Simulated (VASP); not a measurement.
# As (P4_2/mnm) in VASP: a series of runs

The runs below take As through single point, relaxation of cell and atoms, with PBE.

Program: VASP 6.6.1. These are calculated values, not measurements. Logs are shortened: lines on timing, memory, paths and dates and some standing lists are left out, and cuts for length are marked.

**1. The cell of the first run**

Symmetry: P4_2/mnm, No. 136, tetragonal system. Conventional cell: a = 5.082 Å, b = 5.082 Å, c = 2.999 Å, α = 90.00°, β = 90.00°, γ = 90.00°. As (site symmetry m2m) has 13 As at 2.98 to 3.63 Å within 3.9 Å.

**2. Single point, PBE**

Input file INCAR:

```
SYSTEM = As
ALGO = Normal
EDIFF = 1E-6
ENCUT = 520
GGA = PE
ISIF = 2
ISMEAR = 0
LASPH = .TRUE.
LCHARG = .FALSE.
LREAL = .FALSE.
LWAVE = .FALSE.
NBANDS = 18
NELM = 100
PREC = Accurate
SIGMA = 0.1
```

Input file KPOINTS:

```
k-points
0
G
  4 4 6
  0 0 0
```

Input file POSCAR:

```
As
1.0
    5.0823570639      0.0000000000      0.0000000000
    0.0000000000      5.0823570639      0.0000000000
    0.0000000000      0.0000000000      2.9988864026
As
4
Direct
    0.7874449496      0.7874449496      0.0000000000
    0.2125550504      0.2125550504      0.0000000000
    0.7125550504      0.2874449496      0.5000000000
    0.2874449496      0.7125550504      0.5000000000
```

Potentials or basis: VASP PAW PBE potentials, release 64 (As).

The run is started by

```sh
cat potpaw_PBE.64/As/POTCAR > POTCAR
mpirun -np 1 vasp_std > vasp.out
```

OUTCAR:

```text
SYSTEM = As
   EDIFF = 1E-6
   ENCUT = 520
   GGA = PE
   ISIF = 2
   ISMEAR = 0
   LASPH = .TRUE.
   LREAL = .FALSE.
   NELM = 100
   PREC = Accurate

 ion  position               nearest neighbor table
   1  0.787  0.787  0.000-
   2  0.213  0.213  0.000-
   3  0.713  0.287  0.500-
   4  0.287  0.713  0.500-

  LATTYP: Found a simple tetragonal cell.
 ALAT       =     5.0823570639
 C/A-ratio  =     0.5900581885

  Lattice vectors:

 A1 = (   5.0823570639,   0.0000000000,   0.0000000000)
 A2 = (   0.0000000000,   5.0823570639,   0.0000000000)
 A3 = (   0.0000000000,   0.0000000000,   2.9988864026)

Analysis of symmetry for initial positions (statically):
=====================================================================
 Subroutine PRICEL returns:
 Original cell was already a primitive cell.

 Routine SETGRP: Setting up the symmetry group for a
 simple tetragonal supercell.

 Subroutine GETGRP returns: Found 16 space group operations
 (whereof  8 operations were pure point group operations)
 out of a pool of 16 trial point group operations.

The static configuration has the point symmetry D_2h.
 The point group associated with its full space group is D_4h.

Analysis of symmetry for dynamics (positions and initial velocities):
=====================================================================
 Subroutine PRICEL returns:
 Original cell was already a primitive cell.

 Routine SETGRP: Setting up the symmetry group for a
 simple tetragonal supercell.

 Subroutine GETGRP returns: Found 16 space group operations
 (whereof  8 operations were pure point group operations)
 out of a pool of 16 trial point group operations.

The dynamic configuration has the point symmetry D_2h.
 The point group associated with its full space group is D_4h.

 Subroutine INISYM returns: Found 16 space group operations
 (whereof  8 operations are pure point group operations),
 and found     1 'primitive' translations

----------------------------------------------------------------------------------------

                                     Primitive cell

  volume of cell :      77.4623

  direct lattice vectors                    reciprocal lattice vectors
     5.082357064  0.000000000  0.000000000     0.196759100  0.000000000  0.000000000
     0.000000000  5.082357064  0.000000000     0.000000000  0.196759100  0.000000000
     0.000000000  0.000000000  2.998886403     0.000000000  0.000000000  0.333457112

  length of vectors
     5.082357064  5.082357064  2.998886403     0.196759100  0.196759100  0.333457112

  position of ions in fractional coordinates (direct lattice)
     0.787444950  0.787444950  0.000000000
     0.212555050  0.212555050  0.000000000
     0.712555050  0.287444950  0.500000000
     0.287444950  0.712555050  0.500000000

  ion indices of the primitive-cell ions
   primitive index   ion index
                 1           1
                 2           2
                 3           3
                 4           4

----------------------------------------------------------------------------------------

 KPOINTS: k-points

Automatic generation of k-mesh.
 Grid dimensions read from file:
 generate k-points for:    4    4    6

 Generating k-lattice:

  Cartesian coordinates                     Fractional coordinates (reciprocal lattice)
     0.049189775  0.000000000  0.000000000     0.250000000  0.000000000  0.000000000
     0.000000000  0.049189775  0.000000000     0.000000000  0.250000000  0.000000000
     0.000000000  0.000000000  0.055576185     0.000000000  0.000000000  0.166666667

  Length of vectors
     0.049189775  0.049189775  0.055576185

  Shift w.r.t. Gamma in fractional coordinates (k-lattice)
     0.000000000  0.000000000  0.000000000

 Subroutine IBZKPT returns following result:
 ===========================================

 Found     24 irreducible k-points:

 Following reciprocal coordinates:
            Coordinates               Weight
  0.000000  0.000000  0.000000      1.000000
  0.250000  0.000000  0.000000      4.000000
  0.500000  0.000000  0.000000      2.000000
  0.250000  0.250000  0.000000      4.000000
  0.500000  0.250000  0.000000      4.000000
  0.500000  0.500000  0.000000      1.000000
[... 16 lines left out ...]
  0.500000  0.250000  0.500000      4.000000
  0.500000  0.500000  0.500000      1.000000
   k-points           NKPTS =     24   k-points in BZ     NKDIM =     24   number of bands    NBANDS=     18
   number of dos      NEDOS =    301   number of ions     NIONS =      4
   total plane-waves  NPLWV =  38400
   dimension x,y,z NGX =    40 NGY =   40 NGZ =   24
   dimension x,y,z NGXF=    80 NGYF=   80 NGZF=   48
   ions per type =               4
   NGX,Y,Z   is equivalent  to a cutoff of  13.08, 13.08, 13.30 a.u.
   NGXF,Y,Z  is equivalent  to a cutoff of  26.17, 26.17, 26.61 a.u.
 SYSTEM =  As
   PREC   = accura    normal or accurate (medium, high low for compatibility)
   ISTART =      0    job   : 0-new  1-cont  2-samecut
   ICHARG =      2    charge: 1-file 2-atom 10-const
   ISPIN  =      1    spin polarized calculation?
   LNONCOLLINEAR =      F non collinear calculations
   LSORBIT =      F    spin-orbit coupling
   LASPH  =      T    aspherical Exc in radial PAW
   ENCUT  =  520.0 eV  38.22 Ry    6.18 a.u.   9.45  9.45  5.58*2*pi/ulx,y,z
   NELM   =    100;   NELMIN=  2; NELMDL= -5     # of ELM steps
   EDIFF  = 0.1E-05   stopping-criterion for ELM
   LREAL  =      F    real-space projection
   EDIFFG = 0.1E-04   stopping-criterion for IOM
   NSW    =      0    number of steps for IOM
   IBRION =     -1    ionic relax: 0-MD 1-quasi-New 2-CG
   NFREE  =      0    steps in history (QN), initial steepest desc. (CG)
   ISIF   =      2    stress and relaxation
   ISYM   =      2    0-nonsym 1-usesym 2-fastsym
   POTIM  = 0.5000    time-step for ionic-motion
   TEBEG  =    0.0;   TEEND  =   0.0 temperature during run
   PSTRESS=    0.0 pullay stress
   NELECT =      20.0000    total number of electrons
   NUPDOWN=      -1.0000    fix difference up-down
   EMIN   =  10.00;   EMAX   =-10.00  energy-range for DOS
   EFERMI =   0.00;   METHOD = LEGACY
   ISMEAR =     0;   SIGMA  =   0.10  broadening in eV -4-tet -1-fermi 0-gaus
   EFERMI_NEDOS =   21; number of points for ismear=-14 and -15
   IALGO  =     38    algorithm
   IMIX   =      4    mixing-type and parameters
     AMIX     =   0.40;   BMIX     =  1.00
     AMIX_MAG =   1.60;   BMIX_MAG =  1.00
  volume/ion in A,a.u.               =      19.37       130.69
  Fermi-wavevector in a.u.,A,eV,Ry     =   1.042449  1.969942 14.785443  1.086699
  Thomas-Fermi vector in A             =   2.177114
   LORBIT       =      0    0 simple, 1 ext, 2 COOP (PROOUT), +10 PAW based schemes
   GGA     = PE    functional components
   LHFCALC =     F    Hartree Fock is set to
   AEXX    =    0.0000 exact exchange contribution
   IVDW    =     0    specifies the selected vdW correction
   LEPSILON=     F    determine dielectric tensor
   LRPA    =     F    only Hartree local field effects (RPA)
 non-spin polarized calculation
 Gauss-broadening in eV      SIGMA  =   0.10
  energy-cutoff  :      520.00
  volume of cell :       77.46
 maximum number of plane-waves:      2108
 NGX is ok and might be reduce to    40
   NGX = 19   NGY = 19   NGZ = 11

 number of electron      20.0000005 magnetization

 Free energy of the ion-electron system (eV)
  ---------------------------------------------------
  ext. energy  EPLUGINS =         0.00000000
  ---------------------------------------------------
  free energy    TOTEN  =       -16.86020628 eV

  energy without entropy =      -16.85503952  energy(sigma->0) =      -16.85762290

 E-fermi :   6.3495     XC(G=0): -10.6923

 val. band max:        6.2495874833   @ k =   0.5000   0.5000   0.1667
 cond. band min:       6.4342251128   @ k =   0.2500   0.2500   0.3333
 fundamental gap:      0.1846376294
 Fermi energy:         6.3494635514

 k-point     1 :       0.0000    0.0000    0.0000
  band No.  band energies     occupation
      1      -8.6638      2.00000
      2      -4.6946      2.00000
      3      -4.6946      2.00000
      4      -2.2811      2.00000
      5      -0.1038      2.00000
      6       0.3844      2.00000
[... 10 lines left out ...]
     17      12.5258      0.00000
     18      13.3522      0.00000

 k-point     2 :       0.2500    0.0000    0.0000
  band No.  band energies     occupation
      1      -8.3293      2.00000
      2      -5.8412      2.00000
      3      -4.3886      2.00000
      4      -2.4511      2.00000
      5       0.0196      2.00000
      6       1.4669      2.00000
[... 10 lines left out ...]
     17      12.3086      0.00000
     18      13.1705      0.00000

 k-point     3 :       0.5000    0.0000    0.0000
  band No.  band energies     occupation
      1      -7.3467      2.00000
      2      -7.3467      2.00000
      3      -3.5225      2.00000
      4      -3.5225      2.00000
      5       0.7487      2.00000
      6       0.7487      2.00000
[... 10 lines left out ...]
     17      13.6604      0.00000
     18      13.6604      0.00000

 k-point     4 :       0.2500    0.2500    0.0000
  band No.  band energies     occupation
      1      -7.9960      2.00000
      2      -5.6361      2.00000
      3      -5.3914      2.00000
      4      -3.2251      2.00000
      5       1.3157      2.00000
      6       1.8522      2.00000
[... 375 lines left out ...]
      4      -2.9486      2.00000
      5       0.5774      2.00000
      6       0.9298      2.00000
[... 10 lines left out ...]
     17      14.3249      0.00000
     18      14.3805      0.00000

 k-point    23 :       0.5000    0.2500    0.5000
  band No.  band energies     occupation
      1      -3.9570      2.00000
      2      -3.9570      2.00000
      3      -3.3743      2.00000
      4      -3.3743      2.00000
      5       0.6062      2.00000
      6       0.6062      2.00000
[... 10 lines left out ...]
     17      13.3266      0.00000
     18      13.3266      0.00000

 k-point    24 :       0.5000    0.5000    0.5000
  band No.  band energies     occupation
      1      -3.7003      2.00000
      2      -3.7003      2.00000
      3      -3.2977      2.00000
      4      -3.2977      2.00000
      5       0.0756      2.00000
      6       0.0756      2.00000
[... 10 lines left out ...]
     17      13.4171      0.00000
     18      13.4207      0.00000

------------------------ aborting loop because EDIFF is reached ----------------------------------------

  FORCE on cell =-STRESS in cart. coord.  units (eV):
  Direction    XX          YY          ZZ          XY          YZ          ZX
  --------------------------------------------------------------------------------------
  -------------------------------------------------------------------------------------
  Total       -0.0830938     -0.0830938      0.1284552      0.0000000      0.0000000      0.0000000
  in kB       -1.7186556     -1.7186556      2.6568800      0.0000000      0.0000000      0.0000000
  external PRESSURE =      -0.2601437 kB  Pullay stress =       0.0000000 kB

 VOLUME and BASIS-vectors are now :
 -----------------------------------------------------------------------------
  energy-cutoff  :      520.00
  volume of cell :       77.46
      direct lattice vectors                 reciprocal lattice vectors
     5.082357064  0.000000000  0.000000000     0.196759100  0.000000000  0.000000000
     0.000000000  5.082357064  0.000000000     0.000000000  0.196759100  0.000000000
     0.000000000  0.000000000  2.998886403     0.000000000  0.000000000  0.333457112

 POSITION                                       TOTAL-FORCE (eV/Angst)
 -----------------------------------------------------------------------------------
      4.00208      4.00208      0.00000        -0.020928     -0.020928      0.000000
      1.08028      1.08028      0.00000         0.020928      0.020928     -0.000000
      3.62146      1.46090      1.49944         0.020928     -0.020928      0.000000
      1.46090      3.62146      1.49944        -0.020928      0.020928     -0.000000
 -----------------------------------------------------------------------------------
    total drift:                                0.000000      0.000000      0.000000

  FREE ENERGIE OF THE ION-ELECTRON SYSTEM (eV)
  ---------------------------------------------------
  free  energy   TOTEN  =       -16.8602062764 eV

  energy  without entropy=      -16.8550395160  energy(sigma->0) =      -16.85762290
```

Wall time 18 s (1 thread of Intel Xeon Platinum 8259CL at 2.50GHz (Skylake/Cascade Lake), shared host); peak memory 0.19 GiB.

Results:

* Free energy: -16.8602 eV
* Pressure: 0.0 GPa
* Largest force: 0.030 eV/Å
* Band gap on the k mesh: zero (bands 10 and 11 overlap by 3.83 eV)

Forces on the atoms (eV/Å):
```
As  -0.021 -0.021  0.000
As   0.021  0.021  0.000
As   0.021 -0.021  0.000
As  -0.021  0.021  0.000
```

**3. Single point, PBE**

This run uses another cell than the first one, of 21.53 Å³/atom.

Input file INCAR:

```
  PREC = Accurate
  ENCUT = 520
  EDIFF = 1E-6
  ISMEAR = 0
  SIGMA = 0.1
  LREAL = False
  LASPH = True
  NELM = 100
  ALGO = Normal
  ISIF = 2
  LWAVE = False
  LCHARG = True
  GGA = PE
  LELF = True
  LVHAR = True
  NBANDS = 18
```

Input file KPOINTS:

```
Automatic mesh
0
Gamma
  4 4 6
```

Input file POSCAR:

```
As
1.0
    5.2103367200      0.0000000000      0.0000000000
    0.0000000000      5.2103367200      0.0000000000
    0.0000000000      0.0000000000      3.1723584700
As
4
Direct
    0.7974080100      0.7974080100      0.0000000000
    0.2025919900      0.2025919900      0.0000000000
    0.7025919900      0.2974080100      0.5000000000
    0.2974080100      0.7025919900      0.5000000000
```

Potentials or basis: VASP PAW PBE potentials, release 64 (As).

The run is started by

```sh
cat potpaw_PBE.64/As/POTCAR > POTCAR
mpirun -np 1 vasp_std > vasp.out
```

OUTCAR:

```text
PREC = Accurate
   ENCUT = 520
   EDIFF = 1E-6
   ISMEAR = 0
   LREAL = False
   LASPH = True
   NELM = 100
   ISIF = 2
   GGA = PE

 ion  position               nearest neighbor table
   1  0.797  0.797  0.000-
   2  0.203  0.203  0.000-
   3  0.703  0.297  0.500-
   4  0.297  0.703  0.500-

  LATTYP: Found a simple tetragonal cell.
 ALAT       =     5.2103367200
[... 700 lines left out ...]

  FORCE on cell =-STRESS in cart. coord.  units (eV):
  Direction    XX          YY          ZZ          XY          YZ          ZX
  --------------------------------------------------------------------------------------
  -------------------------------------------------------------------------------------
  Total       -3.3491410     -3.3491410     -4.4986793      0.0000000      0.0000000      0.0000000
  in kB      -62.3060448    -62.3060448    -83.6915818      0.0000000      0.0000000      0.0000000
  external PRESSURE =     -69.4345571 kB  Pullay stress =       0.0000000 kB

 VOLUME and BASIS-vectors are now :
 -----------------------------------------------------------------------------
  energy-cutoff  :      520.00
  volume of cell :       86.12
      direct lattice vectors                 reciprocal lattice vectors
     5.210336720  0.000000000  0.000000000     0.191926176  0.000000000  0.000000000
     0.000000000  5.210336720  0.000000000     0.000000000  0.191926176  0.000000000
     0.000000000  0.000000000  3.172358470     0.000000000  0.000000000  0.315222888

 POSITION                                       TOTAL-FORCE (eV/Angst)
 -----------------------------------------------------------------------------------
      4.15476      4.15476      0.00000        -0.064629     -0.064629     -0.000000
      1.05557      1.05557      0.00000         0.064629      0.064629      0.000000
      3.66074      1.54960      1.58618         0.064629     -0.064629     -0.000000
      1.54960      3.66074      1.58618        -0.064629      0.064629     -0.000000
 -----------------------------------------------------------------------------------
    total drift:                                0.000000     -0.000000     -0.000000

  FREE ENERGIE OF THE ION-ELECTRON SYSTEM (eV)
  ---------------------------------------------------
  free  energy   TOTEN  =       -16.6178708687 eV

  energy  without entropy=      -16.6096138706  energy(sigma->0) =      -16.61374237
```

stdout:

```text
POSCAR found type information on POSCAR As
 POSCAR found :  1 types and       4 ions
 scaLAPACK will be used
 LDA part: xc-table for (Slater+PW92), standard interpolation
 POSCAR, INCAR and KPOINTS ok, starting setup
 FFT: planning ... GRIDC
 FFT: planning ... GRID_SOFT
 FFT: planning ... GRID
 WAVECAR not read
 entering main loop
```

It took 19 s on 1 thread of Intel Xeon Platinum 8259CL at 2.50GHz (Skylake/Cascade Lake), shared host; peak memory 0.19 GiB.

What came out:

```
Free energy            : -16.6179 eV
Pressure               : -6.9 GPa
Largest force          : 0.091 eV/Å
Band gap on the k mesh : zero (bands 10 and 11 overlap by 3.11 eV)
```

Forces in eV/Å, atoms in the order of the input:
```
As  -0.065 -0.065  0.000
As   0.065  0.065  0.000
As   0.065 -0.065  0.000
As  -0.065  0.065  0.000
```

Caveat: the cell stands under tension.

(Continued in part 2 of 2.)

The «fundamental gap» in VASP's log is the distance between the sampled levels on either side of the Fermi energy, which even a metal has on a finite mesh.
